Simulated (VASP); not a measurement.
# TlInTe2: input slips in a phonon run and what they do, part 3 of 3

Aim: see how common mistakes in a phonon run show up, on TlInTe2. The starting structure is a measured crystal structure from the Crystallography Open Database.

VASP 6.6.1.

Results so far: reference B2g (2) 187.4 cm⁻¹; a cutoff far too low B2g (2) 252.2 cm⁻¹.

## (4) Modes with a structure that was not relaxed

Level of this step: LDA; plane waves and PAW (Tl_d, Te, In_d) (VASP).

A slip made on purpose: a structure that was not relaxed. Against step 2 the input has another starting structure (also changed: NELM).

INCAR

```
SYSTEM = TlInTe2
PREC = Accurate
ENCUT = 450
EDIFF = 1E-08
NELM = 60
ISMEAR = 0
SIGMA = 0.03
LREAL = .FALSE.
ALGO = Normal
GGA = CA
NBANDS = 47
LORBIT = 11
LWAVE = .FALSE.
LCHARG = .FALSE.
KPAR = 8
IBRION = 6
NFREE = 2
POTIM = 0.015
NSW = 1
ISIF = 2
```

POSCAR

```
TlInTe2
1.0
   -4.2390000000      4.2390000000      3.5927500000
    4.2390000000     -4.2390000000      3.5927500000
    4.2390000000      4.2390000000     -3.5927500000
Tl Te In
2 4 2
Direct
    0.7500000000      0.7500000000      0.0000000000
    0.2500000000      0.2500000000      0.0000000000
    0.8200000000      0.6800000000      0.5000000000
    0.3200000000      0.8200000000      0.1400000000
    0.1800000000      0.3200000000      0.5000000000
    0.6800000000      0.1800000000      0.8600000000
    0.2500000000      0.7500000000      0.5000000000
    0.7500000000      0.2500000000      0.5000000000
```

KPOINTS

```
Automatic mesh
0
Gamma
4 4 4
0 0 0
```

The projector-augmented-wave data sets are Tl_d, Te and In_d (LDA family, release 64).

Launch:

```console
mpirun -np 8 vasp_std
```

Output:

```text
[... set-up lines as in an earlier step ...]
 entering main loop
       N       E                     dE             d eps       ncg     rms          rms(c)
DAV:   1     0.580392605159E+03    0.58039E+03   -0.31240E+04  1222   0.143E+03
DAV:   2     0.369131760359E+02   -0.54348E+03   -0.52610E+03  1265   0.356E+02
DAV:   3    -0.269592825668E+02   -0.63872E+02   -0.62014E+02  1489   0.132E+02
DAV:   4    -0.303364439746E+02   -0.33772E+01   -0.33617E+01  1532   0.292E+01
[...]
DAV:  13    -0.299281454714E+02   -0.49422E-07   -0.39616E-06  1590   0.791E-03    0.444E-03
DAV:  14    -0.299281454584E+02    0.13047E-07   -0.33237E-07  1513   0.302E-03    0.280E-03
DAV:  15    -0.299281454584E+02   -0.59117E-10   -0.22379E-08  1099   0.726E-04
   1 F= -.29928145E+02 E0= -.29928145E+02  d E =-.202623E-15
[... from here on, the cycles between the ionic steps are left out ...]
   2 F= -.29928085E+02 E0= -.29928085E+02  d E =-.602007E-15
   3 F= -.29928085E+02 E0= -.29928085E+02  d E =-.668718E-15
   4 F= -.29928059E+02 E0= -.29928059E+02  d E =-.585782E-15
   5 F= -.29928059E+02 E0= -.29928059E+02  d E =-.586359E-15
   6 F= -.29928840E+02 E0= -.29928840E+02  d E =-.455032E-15
   7 F= -.29926511E+02 E0= -.29926511E+02  d E =-.623855E-16
   8 F= -.29927671E+02 E0= -.29927671E+02  d E =-.687254E-15
   9 F= -.29927671E+02 E0= -.29927671E+02  d E =-.687490E-15
  10 F= -.29927558E+02 E0= -.29927558E+02  d E =-.702414E-15
  11 F= -.29927558E+02 E0= -.29927558E+02  d E =-.696053E-15
  12 F= -.29927260E+02 E0= -.29927260E+02  d E =-.183677E-15
  13 F= -.29927260E+02 E0= -.29927260E+02  d E =-.184542E-15
 Finite differences progress:
  Degree of freedom:   6/  6
  Displacement:        2/  2
  Total:              12/ 12
```

It took 6 min on 8 MPI ranks of Intel Xeon Platinum 8124M at 3.00GHz (Skylake/Cascade Lake), shared host; peak memory 4.4 GiB.

OUTCAR, selected parts (step 4):

```text
  Total       -2.0612561     -2.0612561     -2.5728886     -0.1213396      0.0000000      0.0000000
  in kB      -12.7887681    -12.7887681    -15.9631185     -0.7528340      0.0000000      0.0000000
  external PRESSURE =     -13.8468849 kB  Pullay stress =       0.0000000 kB

 POSITION                                       TOTAL-FORCE (eV/Angst)
 -----------------------------------------------------------------------------------
      0.00000      0.00000      5.38912        -0.000000      0.000000     -0.000219
      0.00000      0.00000      1.79638        -0.000000      0.000000     -0.000219
      1.52604      2.71296      3.59275         0.100174     -0.100174     -0.022160
      2.71296     -1.52604      3.59275        -0.056041     -0.056041     -0.021432
      2.71296      1.52604      0.00000        -0.100174      0.100174     -0.022160
      1.52604      5.76504      0.00000         0.056041      0.056041     -0.021432
      4.23900      0.00000      1.78137         0.000000      0.000000      0.118482
      0.00000      4.23900      1.79638        -0.000000      0.000000     -0.030861
 -----------------------------------------------------------------------------------
    total drift:                               -0.000000      0.000000     -0.001207

  FREE ENERGIE OF THE ION-ELECTRON SYSTEM (eV)
  ---------------------------------------------------
  free  energy   TOTEN  =       -29.9272604595 eV

  energy  without entropy=      -29.9272604595  energy(sigma->0) =      -29.92726046

[... 1 part as in an earlier step ...]

[... 2 further parts left out ...]
[key lines of the parts left out:]
E-fermi :   5.5023
```

The log as kept lacks single lines of electronic cycles.

With a structure that was not relaxed the compared modes are at the top B2g (2) 184.7, Eu (2) 157.9 cm⁻¹, at the bottom A2g 19.3, A2u (1) 7.5 cm⁻¹, with 8 more of the listed ones between; the largest shift among the levels compared is +17.4 cm⁻¹, in A2g, from the reference.

## (5) Modes with a loose electronic threshold

A slip made on purpose: a loose electronic threshold. Against step 2 the input has EDIFF = 1E-04 (also changed: NELM).

INCAR, as its differences from that of step 4:

```diff
@@ -3,3 +3,3 @@
 ENCUT = 450
-EDIFF = 1E-08
+EDIFF = 1E-04
 NELM = 60
```

POSCAR

```
TlInTe2
1.0
   -4.1488824665      4.1488824665      3.5237705188
    4.1488824665     -4.1488824665      3.5237705188
    4.1488824665      4.1488824665     -3.5237705188
Tl Te In
2 4 2
Direct
    0.7500000000      0.7500000000      0.0000000000
    0.2500000000      0.2500000000      0.0000000000
    0.8138929757      0.6861070243      0.5000000000
    0.3138929757      0.8138929757      0.1277859516
    0.1861070243      0.3138929757      0.5000000000
    0.6861070243      0.1861070243      0.8722140484
    0.2500000000      0.7500000000      0.5000000000
    0.7500000000      0.2500000000      0.5000000000
```

KPOINTS is that of step 4.

Launch:

```console
mpirun -np 8 vasp_std
```

Output:

```text
[... set-up lines as in an earlier step ...]
 entering main loop
       N       E                     dE             d eps       ncg     rms          rms(c)
[... 9 cycles as in an earlier step ...]
DAV:  10    -0.300157570440E+02    0.31108E-04   -0.59676E-04  1467   0.172E-01
   1 F= -.30015757E+02 E0= -.30015757E+02  d E =-.154893E-12
[... from here on, the cycles between the ionic steps are left out ...]
   2 F= -.30015635E+02 E0= -.30015635E+02  d E =-.109073E-12
   3 F= -.30015635E+02 E0= -.30015635E+02  d E =-.919615E-13
   4 F= -.30015664E+02 E0= -.30015664E+02  d E =-.631789E-13
   5 F= -.30015641E+02 E0= -.30015641E+02  d E =-.548422E-13
   6 F= -.30015235E+02 E0= -.30015235E+02  d E =-.559504E-13
   7 F= -.30015253E+02 E0= -.30015253E+02  d E =-.808904E-13
   8 F= -.30015248E+02 E0= -.30015248E+02  d E =-.939480E-13
   9 F= -.30015253E+02 E0= -.30015253E+02  d E =-.585203E-13
  10 F= -.30015154E+02 E0= -.30015154E+02  d E =-.309877E-13
  11 F= -.30015144E+02 E0= -.30015144E+02  d E =-.381215E-13
  12 F= -.30014891E+02 E0= -.30014891E+02  d E =-.411738E-13
  13 F= -.30014859E+02 E0= -.30014859E+02  d E =-.690473E-13
 Finite differences progress:
  Degree of freedom:   6/  6
  Displacement:        2/  2
  Total:              12/ 12
```

Elapsed: 2.9 min, on 8 MPI ranks; peak memory 4.3 GiB.

Parts of OUTCAR (step 5):

```text
  Total        0.0631813      0.0631813      0.0715311     -0.1307594      0.0000000      0.0000000
  in kB        0.4172243      0.4172243      0.4723628     -0.8634825      0.0000000      0.0000000
  external PRESSURE =       0.4356038 kB  Pullay stress =       0.0000000 kB

 POSITION                                       TOTAL-FORCE (eV/Angst)
 -----------------------------------------------------------------------------------
      0.00000      0.00000      5.28566         0.000000      0.000000     -0.002574
      0.00000      0.00000      1.76189         0.000000      0.000000     -0.002574
      1.54427      2.60461      3.52377         0.022988     -0.022988     -0.024174
      2.60461     -1.54427      3.52377         0.022257      0.022257     -0.022824
      2.60461      1.54427      0.00000        -0.022988      0.022988     -0.024174
      1.54427      5.69315      0.00000        -0.022257     -0.022257     -0.022824
      4.14888      0.00000      1.74689        -0.000000     -0.000000      0.133999
      0.00000      4.14888      1.76189         0.000000      0.000000     -0.034855
 -----------------------------------------------------------------------------------
    total drift:                                0.012380     -0.000118      0.017918

  FREE ENERGIE OF THE ION-ELECTRON SYSTEM (eV)
  ---------------------------------------------------
  free  energy   TOTEN  =       -30.0148588068 eV

  energy  without entropy=      -30.0148588068  energy(sigma->0) =      -30.01485881

[... 2 parts as in an earlier step ...]

[... 1 further part left out ...]
[key lines of the parts left out:]
E-fermi :   6.4246
```

With a loose electronic threshold the compared modes are at the top B2g (2) 194.4, Eu (2) 166.7 cm⁻¹, at the bottom Eg (1) 32.2, A2g 23.3 cm⁻¹, with 8 more of the listed ones between; the largest shift among the levels compared is +21.4 cm⁻¹, in A2g, from the reference.

## (6) Modes with low precision and real-space projectors

A slip made on purpose: low precision and real-space projectors. Against step 2 the input has PREC = Low and LREAL = Auto (also changed: NELM).

INCAR, as its differences from that of step 5:

```diff
@@ -1,5 +1,5 @@
 SYSTEM = TlInTe2
-PREC = Accurate
+PREC = Low
 ENCUT = 450
-EDIFF = 1E-04
+EDIFF = 1E-08
 NELM = 60
@@ -7,3 +7,3 @@
 SIGMA = 0.03
-LREAL = .FALSE.
+LREAL = Auto
 ALGO = Normal
```

POSCAR is that of step 5.

KPOINTS is that of step 5.

Launch:

```console
mpirun -np 8 vasp_std
```

Output:

```text
[banner, memory and clock lines left out]
running    8 mpi-ranks, on    1 nodes
[...]
[... a notice as in an earlier step ...]

|                                                                             |
|               ----> ADVICE to this user running VASP <----                  |
|                                                                             |
|     You have a (more or less) 'small supercell' and for smaller cells       |
|     it is recommended to use the reciprocal-space projection scheme!        |
|     The real-space optimization is not efficient for small cells and it     |
|     is also less accurate ...                                               |
|     Therefore, set LREAL=.FALSE. in the INCAR file.                         |
|                                                                             |

 LDA part: xc-table for (Slater(with rela. corr.)+CA(PZ))
 , standard interpolation
 POSCAR, INCAR and KPOINTS ok, starting setup
[...]
entering main loop
[...]
DAV:   4    -0.305271156018E+02   -0.35946E+01   -0.35781E+01  1500   0.294E+01
[...]
DAV:  13    -0.302262615839E+02   -0.13198E-06   -0.31697E-06  1506   0.681E-03    0.504E-03
DAV:  14    -0.302262615393E+02    0.44628E-07   -0.32556E-07  1762   0.335E-03    0.274E-03
DAV:  15    -0.302262615401E+02   -0.76579E-09   -0.33052E-08  1144   0.790E-04
   1 F= -.30226262E+02 E0= -.30226262E+02  d E =-.107453E-12
[... from here on, the cycles between the ionic steps are left out ...]
   2 F= -.30225459E+02 E0= -.30225459E+02  d E =-.667383E-13
   3 F= -.30225458E+02 E0= -.30225458E+02  d E =-.497668E-13
   4 F= -.30223868E+02 E0= -.30223868E+02  d E =-.250879E-13
   5 F= -.30223868E+02 E0= -.30223868E+02  d E =-.239431E-13
   6 F= -.30214657E+02 E0= -.30214657E+02  d E =-.449665E-13
   7 F= -.30228374E+02 E0= -.30228374E+02  d E =-.365871E-12
   8 F= -.30229582E+02 E0= -.30229582E+02  d E =-.220464E-13
   9 F= -.30229582E+02 E0= -.30229582E+02  d E =-.253225E-13
  10 F= -.30224650E+02 E0= -.30224650E+02  d E =-.195890E-13
  11 F= -.30224668E+02 E0= -.30224668E+02  d E =-.248580E-13
  12 F= -.30225617E+02 E0= -.30225617E+02  d E =-.623919E-13
  13 F= -.30225634E+02 E0= -.30225634E+02  d E =-.617518E-13
 Finite differences progress:
  Degree of freedom:   6/  6
  Displacement:        2/  2
  Total:              12/ 12
```

Elapsed: 2.5 min, on 8 MPI ranks; peak memory 3 GiB; 16 min of CPU time.

From OUTCAR (step 6):

```text
  Total       -2.5012230     -2.5012230     -4.9942251     -0.1342124      0.0000000      0.0000000
  in kB      -16.5170746    -16.5170746    -32.9798608     -0.8862852      0.0000000      0.0000000
  external PRESSURE =     -22.0046700 kB  Pullay stress =       0.0000000 kB

 POSITION                                       TOTAL-FORCE (eV/Angst)
 -----------------------------------------------------------------------------------
      0.00000      0.00000      5.28566        -0.000000      0.000000      0.068269
      0.00000      0.00000      1.76189        -0.000000      0.000000      0.068269
      1.54427      2.60461      3.52377        -0.637517      0.637517      0.047090
      2.60461     -1.54427      3.52377         0.683396      0.683396      0.047642
      2.60461      1.54427      0.00000         0.637517     -0.637517      0.047090
      1.54427      5.69315      0.00000        -0.683396     -0.683396      0.047642
      4.14888      0.00000      1.74689         0.000000      0.000000     -0.362892
      0.00000      4.14888      1.76189        -0.000000      0.000000      0.036889
 -----------------------------------------------------------------------------------
    total drift:                               -0.000003     -0.000002     -0.548444

  FREE ENERGIE OF THE ION-ELECTRON SYSTEM (eV)
  ---------------------------------------------------
  free  energy   TOTEN  =       -30.2256343888 eV

  energy  without entropy=      -30.2256343888  energy(sigma->0) =      -30.22563439

[... 2 parts as in an earlier step ...]

[... 1 further part left out ...]
[key lines of the parts left out:]
E-fermi :   6.4168
```

Three frequencies should lie near zero, those of the translations, and here fewer than three do (the smallest in size are -89.0, -89.0 and -124.5 cm⁻¹), so no mode of this run is used. As printed, the frequencies run from -342.8 to 231.0 cm⁻¹, imaginary ones as negative numbers.

## (7) All runs side by side

| run | ended | B2g (2) | Eu (2) | A2u (2) | Eg (3) | Eu (1) | Eg (1) | A2u (1) | A2g | imaginary modes, each partner counted | core minutes |
| --- | --- | --- | --- | --- | --- | --- | --- | --- | --- | --- | --- |
| reference | converged | 187.4 | 160.0 | 140.8 | 138.7 | 39.7 | 32.4 | 23.6 | 1.9 | 0 | 38.1 |
| a cutoff far too low | converged | 252.2 | 163.7 | 141.4 | 128.4 | 22.3 | -47.0 | -23.3 | 37.1 | 5 | 7.33 |
| a structure that was not relaxed | converged | 184.7 | 157.9 | 141.6 | 135.2 | 33.6 | 22.3 | 7.5 | 19.3 | 0 | 47.6 |
| a loose electronic threshold | converged | 194.4 | 166.7 | 148.6 | 144.7 | 47.8 | 32.2 | 33.1 | 23.3 | 0 | 23.2 |
| low precision and real-space projectors | finished, not usable | - | - | - | - | - | - | - | - | - | 20.4 |

Modes are in cm⁻¹, degenerate ones as one, matched between runs by symmetry and order. A number in brackets counts the listed modes of one symmetry from the lowest. The symmetry labels come from an automatic analysis and can be wrong where levels nearly coincide. Levels within 1 cm⁻¹ of another in the first run are left out, since their labels are uncertain. Between the highest four and the lowest four, 4 more are left out. Core minutes are wall time times ranks of the run shown, on a shared host.

## (8) What came out

```json
{
  "B2g (2), reference": "187.4 cm⁻¹",
  "A2g, reference": "1.9 cm⁻¹",
  "B2g (2), a cutoff far too low": "252.2 cm⁻¹",
  "A2g, a cutoff far too low": "37.1 cm⁻¹",
  "B2g (2), a structure that was not relaxed": "184.7 cm⁻¹",
  "A2g, a structure that was not relaxed": "19.3 cm⁻¹",
  "B2g (2), a loose electronic threshold": "194.4 cm⁻¹",
  "A2g, a loose electronic threshold": "23.3 cm⁻¹",
  "run with low precision and real-space projectors": "finished, not usable"
}
```

In words: Finished, but so rough that the translations don't all come out near zero: low precision and real-space projectors. Finished, but with signs in the output that stand out against the reference: a cutoff far too low, with Eg (1) turned imaginary, like 2 more of the compared levels (signs: a pressure of -237.9 GPa on the undisplaced cell, a translation at -4 cm⁻¹ instead of zero and imaginary modes); a structure that was not relaxed, with modes among those compared off by up to +17 cm⁻¹, in A2g (signs: a pressure of -1.4 GPa on the undisplaced cell and forces of up to 0.11 eV/Å on the undisplaced atoms); a loose electronic threshold, with modes among those compared off by up to +21 cm⁻¹, in A2g (signs: a pressure of 0.1 GPa on the undisplaced cell and a translation at -8 cm⁻¹ instead of zero). The frequencies are harmonic, and the splitting of polar modes by their long-range field is left out. Further runs on this material are not shown.

## Correction: too coarse a k mesh for the modes

The run discussed here is shown in an earlier part, not in this one.

The reference modes, of the phonon run of TlInTe2 at LDA with ENCUT = 450, a volume of 30.33 Å³ an atom, a 4×4×4 mesh, PREC = Accurate and EDIFF = 1e-08, come from a 4×4×4 mesh. Force constants can need a much denser mesh than the energy does, above all for a soft mode, which is a small difference of large terms, or where a displacement moves states near the Fermi level. VASP doesn't warn of that.

Below, "first run" is the phonon run of TlInTe2 at LDA with ENCUT = 450, a volume of 30.33 Å³ an atom, a 4×4×4 mesh, PREC = Accurate and EDIFF = 1e-08, whose input and log are not printed here. The reruns have denser meshes. Changes from the first run's INCAR to the rerun's:

```diff
-KPAR = 8
+KPAR = 2
```

The rerun's KPOINTS:

```
Automatic mesh
0
Gamma
10 10 10
0 0 0
```

KPAR sets how the ranks divide the work, and VASP may round the number of bands up to suit it. The runs side by side (optical modes are numbered from each first run's own lowest and followed by their patterns; imaginary ones are negative):

| run | k mesh | optical mode 1 (cm⁻¹) | optical mode 2 (cm⁻¹) | optical mode 16 (cm⁻¹) | wall time |
| --- | --- | --- | --- | --- | --- |
| first run | 4×4×4 | 1.9 | 23.6 | 138.7 | 4.8 min on 8 ranks |
| the same again | 4×4×4 | 1.9 | 23.6 | 138.7 | 3.9 min on 8 ranks |
| test | 6×6×6 | 20.0 | 24.0 | 138.2 | 11 min on 8 ranks |
| test | 8×8×8 | 22.1 | 24.0 | 138.3 | 27 min on 16 ranks |
| rerun | 10×10×10 | 20.2 | 24.0 | 138.2 | 33 min on 16 ranks |

The last three rows agree within 2.2 cm⁻¹, so the tabulated values have converged to about that. The first run was on 8 MPI ranks of Intel Xeon Platinum 8124M at 3.00GHz (Skylake/Cascade Lake), shared host. The later ones used another build of VASP 6.6.1, on AMD EPYC (Zen 3 and Zen 4) in virtual machines on shared hosts, so their times compare only roughly.

Optical mode 1 goes from 1.9 to 20.2 cm⁻¹. The rerun replaces the reference's values. Runs above that weren't repeated still carry their own mesh's error, and shouldn't be taken as converged.

[Lines on the potential files, build, host, timing and source positions are cut from VASP's logs without a mark.]

[Logs are printed without paths, hosts, clocks, repeated set-up lines and the standing remarks that a program may print on its own settings, such as how far it seeks lower states.]

[Hosts, paths, dates, database ids (printed as entryN), source tags and the programs' standing remarks are cut or masked in the printed files.]
